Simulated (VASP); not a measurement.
# Te3As5 (Pm-3m) in VASP: further runs, part 3 of 3

VASP 6.6.1. Earlier steps stand in the parts before.

### Step 6. Relaxation of cell and atoms, PBE

File INCAR:

```
  PREC = Accurate
  ENCUT = 600
  EDIFF = 1E-7
  ISMEAR = 0
  SIGMA = 0.1
  LREAL = F
  LASPH = T
  NELM = 100
  ALGO = Normal
  ISIF = 3
  LWAVE = F
  LCHARG = F
  GGA = PE
  IBRION = 2
  NSW = 100
  EDIFFG = -0.01
```

File KPOINTS:

```
regular mesh
0
Gamma
  6 6 6
```

File POSCAR:

```
Te3As5
1.0
    5.8268798136      0.0000000000      0.0000000000
    0.0000000000      5.8268798136      0.0000000000
    0.0000000000      0.0000000000      5.8268798136
Te As
3 5
Direct
    0.5000000000      0.0000000000      0.0000000000
    0.0000000000      0.5000000000      0.0000000000
    0.0000000000      0.0000000000      0.5000000000
    0.0000000000      0.5000000000      0.5000000000
    0.5000000000      0.0000000000      0.5000000000
    0.5000000000      0.5000000000      0.0000000000
    0.0000000000      0.0000000000      0.0000000000
    0.5000000000      0.5000000000      0.5000000000
```

Potentials or basis: VASP PAW PBE potentials, release 64 (Te, As).

The run is started by

```
> cat potpaw_PBE.64/Te/POTCAR potpaw_PBE.64/As/POTCAR > POTCAR
> mpirun -np 1 vasp_std > vasp.out
```

OUTCAR:

```text
PREC = Accurate
   ENCUT = 600
   EDIFF = 1E-7
   ISMEAR = 0
   LREAL = F
   LASPH = T
   NELM = 100
   ISIF = 3
   GGA = PE
   IBRION = 2
   NSW = 100
   EDIFFG = -0.01

 ion  position               nearest neighbor table
   1  0.500  0.000  0.000-   5 2.91   6 2.91   7 2.91   5 2.91   6 2.91   7 2.91
   2  0.000  0.500  0.000-   4 2.91   6 2.91   7 2.91   4 2.91   7 2.91   6 2.91
   3  0.000  0.000  0.500-   4 2.91   5 2.91   7 2.91   7 2.91   4 2.91   5 2.91
   4  0.000  0.500  0.500-   2 2.91   3 2.91   8 2.91   2 2.91   3 2.91   8 2.91
   5  0.500  0.000  0.500-   1 2.91   3 2.91   8 2.91   1 2.91   8 2.91   3 2.91
   6  0.500  0.500  0.000-   1 2.91   2 2.91   8 2.91   8 2.91   1 2.91   2 2.91
   7  0.000  0.000  0.000-   1 2.91   2 2.91   3 2.91   3 2.91   2 2.91   1 2.91
   8  0.500  0.500  0.500-   4 2.91   5 2.91   6 2.91   6 2.91   5 2.91   4 2.91

  LATTYP: Found a simple cubic cell.
 ALAT       =     5.8268798136

  Lattice vectors:

 A1 = (   5.8268798136,   0.0000000000,   0.0000000000)
 A2 = (   0.0000000000,   5.8268798136,   0.0000000000)
 A3 = (   0.0000000000,   0.0000000000,   5.8268798136)

Analysis of symmetry for initial positions (statically):
=====================================================================
 Subroutine PRICEL returns:
 Original cell was already a primitive cell.

 Routine SETGRP: Setting up the symmetry group for a
 simple cubic supercell.

 Subroutine GETGRP returns: Found 48 space group operations
 (whereof 48 operations were pure point group operations)
 out of a pool of 48 trial point group operations.

The static configuration has the point symmetry O_h .

Analysis of symmetry for dynamics (positions and initial velocities):
=====================================================================
 Subroutine PRICEL returns:
 Original cell was already a primitive cell.

 Routine SETGRP: Setting up the symmetry group for a
 simple cubic supercell.

 Subroutine GETGRP returns: Found 48 space group operations
 (whereof 48 operations were pure point group operations)
[... 118 lines left out ...]
   TEBEG  =    0.0;   TEEND  =   0.0 temperature during run
   PSTRESS=    0.0 pullay stress
   NELECT =      43.0000    total number of electrons
   NUPDOWN=      -1.0000    fix difference up-down
   EMIN   =  10.00;   EMAX   =-10.00  energy-range for DOS
   EFERMI =   0.00;   METHOD = LEGACY
   ISMEAR =     0;   SIGMA  =   0.10  broadening in eV -4-tet -1-fermi 0-gaus
   EFERMI_NEDOS =   21; number of points for ismear=-14 and -15
   IALGO  =     38    algorithm
   IMIX   =      4    mixing-type and parameters
     AMIX     =   0.40;   BMIX     =  1.00
     AMIX_MAG =   1.60;   BMIX_MAG =  1.00
  volume/ion in A,a.u.               =      24.73       166.88
  Fermi-wavevector in a.u.,A,eV,Ry     =   0.984302  1.860061 13.182004  0.968850
  Thomas-Fermi vector in A             =   2.115524
   LORBIT       =      0    0 simple, 1 ext, 2 COOP (PROOUT), +10 PAW based schemes
   GGA     = PE    functional components
   LHFCALC =     F    Hartree Fock is set to
   AEXX    =    0.0000 exact exchange contribution
   IVDW    =     0    specifies the selected vdW correction
   LEPSILON=     F    determine dielectric tensor
   LRPA    =     F    only Hartree local field effects (RPA)
 conjugate gradient relaxation of ions
 non-spin polarized calculation
 Gauss-broadening in eV      SIGMA  =   0.10
  energy-cutoff  :      600.00
  volume of cell :      197.84
 maximum number of plane-waves:      6704
 NGX is ok and might be reduce to    48
   NGX = 23   NGY = 23   NGZ = 23

--------------------------------------- Ionic step        1  -------------------------------------------

 number of electron      43.0000004 magnetization

 Free energy of the ion-electron system (eV)
  ---------------------------------------------------
  ext. energy  EPLUGINS =         0.00000000
  ---------------------------------------------------
  free energy    TOTEN  =       -31.66805173 eV

  energy without entropy =      -31.65084970  energy(sigma->0) =      -31.65945071

------------------------ aborting loop because EDIFF is reached ----------------------------------------

  FORCE on cell =-STRESS in cart. coord.  units (eV):
  Direction    XX          YY          ZZ          XY          YZ          ZX
  --------------------------------------------------------------------------------------
  -------------------------------------------------------------------------------------
  Total        0.2832864      0.2832864      0.2832864     -0.0000000     -0.0000000      0.0000000
  in kB        2.2941831      2.2941831      2.2941831     -0.0000000     -0.0000000      0.0000000
  external PRESSURE =       2.2941831 kB  Pullay stress =       0.0000000 kB
[... 71 lines left out ...]
--------------------------------------- Ionic step        3  -------------------------------------------

 number of electron      43.0000003 magnetization

 Free energy of the ion-electron system (eV)
  ---------------------------------------------------
  ext. energy  EPLUGINS =         0.00000000
  ---------------------------------------------------
  free energy    TOTEN  =       -31.66852095 eV

  energy without entropy =      -31.65135726  energy(sigma->0) =      -31.65993911

 E-fermi :   6.1014     XC(G=0):  -9.8686

 val. band max:        6.0589004628   @ k =   0.5000   0.5000   0.1667
 cond. band min:       6.1024157180   @ k =   0.3333   0.3333   0.0000
 fundamental gap:      0.0435152551
 Fermi energy:         6.1014105754

 k-point     1 :       0.0000    0.0000    0.0000
  band No.  band energies     occupation
      1      -8.1419      2.00000
      2      -5.8561      2.00000
      3      -5.8561      2.00000
      4      -5.2824      2.00000
      5      -3.1598      2.00000
      6      -3.1598      2.00000
[... 604 lines left out ...]
  FREE ENERGIE OF THE ION-ELECTRON SYSTEM (eV)
  ---------------------------------------------------
  free  energy   TOTEN  =       -31.6685209547 eV

  energy  without entropy=      -31.6513572633  energy(sigma->0) =      -31.65993911

 reached required accuracy - stopping structural energy minimisation
```

OSZICAR:

```text
N       E                     dE             d eps       ncg     rms          rms(c)
DAV:   1     0.209248975709E+03    0.20925E+03   -0.18168E+04  1040   0.153E+03
DAV:   2    -0.134706877256E+02   -0.22272E+03   -0.21846E+03  1272   0.206E+02
DAV:   3    -0.311125560733E+02   -0.17642E+02   -0.17082E+02  1272   0.585E+01
[... 37 lines left out ...]
DAV:   4    -0.316685219157E+02    0.18815E-04   -0.34643E-05  1076   0.237E-02    0.181E-02
DAV:   5    -0.316685216494E+02    0.26629E-06   -0.25731E-06  1330   0.677E-03    0.195E-02
DAV:   6    -0.316685211825E+02    0.46682E-06   -0.16015E-07   708   0.203E-03    0.628E-03
DAV:   7    -0.316685210191E+02    0.16341E-06   -0.51109E-08   592   0.118E-03    0.211E-03
DAV:   8    -0.316685209547E+02    0.64467E-07   -0.11280E-08   570   0.592E-04
   3 F= -.31668521E+02 E0= -.31659939E+02  d E =-.469226E-03
```

Run time: 5.2 min. Hardware: 1 thread of Intel Xeon 6975P-C, shared host; peak memory 0.41 GiB.

What came out:

```
Free energy                            : -31.6685 eV
Relaxed volume                         : 24.81 Å³/atom
Relaxed cell                           : a = 5.833 Å, b = 5.833 Å, c = 5.833 Å, α = 90.00°, β = 90.00°, γ = 90.00°
Space group after relaxing (to 0.05 Å) : Pm-3m (No. 221)
Energy gained by relaxing              : 0.1 meV/atom
Ionic steps                            : 3
Pressure after relaxing                : 0.0 GPa
```

Step by step:
| step | energy change (eV) | largest force (eV/Å) | pressure (GPa) | volume (Å³) |
| --- | --- | --- | --- | --- |
| 1 | 0.0000 | 0.0000 | 0.23 | 197.84 |
| 2 | -0.0003 | 0.0000 | -0.11 | 198.85 |
| 3 | -0.0005 | 0.0000 | 0.01 | 198.50 |

Final structure:
```
CELL_PARAMETERS angstrom
5.83340 0.00000 0.00000
0.00000 5.83340 0.00000
0.00000 0.00000 5.83340
ATOMIC_POSITIONS crystal
Te 0.50000 0.00000 0.00000
Te 0.00000 0.50000 0.00000
Te 0.00000 0.00000 0.50000
As 0.00000 0.50000 0.50000
As 0.50000 0.00000 0.50000
As 0.50000 0.50000 0.00000
As 0.00000 0.00000 0.00000
As 0.50000 0.50000 0.50000
```

Levels at points of the mesh, in eV from the Fermi level:
| k point | band 17 | band 18 | band 19 | band 20 | band 21 | band 22 | band 23 | band 24 | band 25 | band 26 |
| --- | --- | --- | --- | --- | --- | --- | --- | --- | --- | --- |
| (0.00, 0.00, 0.00) | -4.04 | -2.21 | -2.21 | -2.21 | 2.39 | 2.39 | 2.39 | 2.75 | 2.75 | 2.75 |
| (0.50, 0.00, 0.00) | -2.83 | -2.63 | -0.92 | -0.45 | -0.36 | -0.32 | 1.49 | 1.63 | 3.17 | 3.44 |
| (0.50, 0.50, 0.00) | -1.83 | -1.79 | -1.41 | -1.41 | -0.16 | 0.01 | 0.01 | 0.13 | 0.59 | 0.69 |
| (0.50, 0.50, 0.50) | -1.14 | -1.14 | -1.14 | -1.10 | -1.10 | -1.10 | -1.06 | -0.68 | -0.68 | -0.45 |

Caveat: the bands computed are all filled at some k points, so no gap is given; spin-orbit coupling is left out, which moves the levels of the heavy elements.

### Step 7. The runs side by side

```tsv
task	cell	k mesh	cutoff (eV)	pressure (GPa)	relaxed volume (Å³/atom)
single point	a = 5.827 Å, 8 atoms	4 × 4 × 4	520	0.0	-
single point	a = 6.039 Å, 8 atoms	4 × 4 × 4	520	-5.6	-
single point	a = 5.834 Å, 8 atoms	6 × 6 × 6	520	0.0	-
relaxation of cell and atoms	relaxed from a = 6.039 Å, 8 atoms	4 × 4 × 4	600	0.0	24.73
relaxation of cell and atoms	relaxed from a = 5.827 Å, 8 atoms	6 × 6 × 6	600	0.0	24.81
```

Alike in all rows: level PBE; potentials or basis VASP PAW PBE potentials, release 64 (Te, As); no spin polarisation; smearing gaussian 0.1 eV.

Caveats: the bands computed are all filled at some k points, so no gap is given; spin-orbit coupling is left out, which moves the levels of the heavy elements.

Total energies depend on the potentials used, so only differences within one code and one set of settings carry meaning.

Follow-up:

The output of some of the VASP runs behind these results holds a warning:

```
Your highest band is occupied at some k-points! Unless you are
performing a calculation for an insulator or semiconductor, without
unoccupied bands, you have included TOO FEW BANDS!! Please increase
the parameter NBANDS in file INCAR to ensure that the highest band
is unoccupied at all k-points. It is always recommended to include
a few unoccupied bands to accelerate the convergence of
molecular-dynamics runs (even for insulators or semiconductors),
since the presence of unoccupied bands improves wavefunction
prediction and helps to suppress 'band-crossings'.
```

With so few bands the highest one wasn't always empty. A run without an empty band can't tell whether further states should be occupied, and if they should, its results are off.

Each run in the table below was done again with the change shown and all else as before. The warning no longer appears. No other runs are compared here.

| run | change | quantity | first run | second run |
| --- | --- | --- | --- | --- |
| step 6: Te3As5, PBE, 6×6×6 mesh, relaxed cell, input cell of 24.73 Å³ per atom | NBANDS default → 37 | energy per atom, σ → 0 (eV) | -3.9575 | -3.9596 |
| Te3As5, PBE, 4×4×4 mesh, relaxed cell, input cell of 27.53 Å³ per atom; its input isn't in this part, but step 7 uses its results | NBANDS default → 37 | relaxed volume per atom (Å³) | 24.73 | 24.73 |
| Te3As5, PBE, 4×4×4 mesh, fixed geometry, input cell of 24.73 Å³ per atom; its input isn't in this part, but step 7 uses its results | NBANDS 32 → 45 | pressure (GPa) | 0.00 | 0.00 |
| Te3As5, PBE, 4×4×4 mesh, fixed geometry, input cell of 27.53 Å³ per atom; its input isn't in this part, but step 7 uses its results | NBANDS 32 → 45 | pressure (GPa) | -5.58 | -5.58 |

As far as this setting goes, the second runs' values are the better ones. But at least one second run ends far from its input cell, whose plane waves it kept, so it should be relaxed again from there. The other settings and the input cells are as before, and weren't tested. What the text above works out from the first values needs another look.

All runs used VASP 6.6.1, the later ones in a build with local bug fixes. The second runs took 55 s to 267 s each on one core of an Intel Xeon, on a shared host.
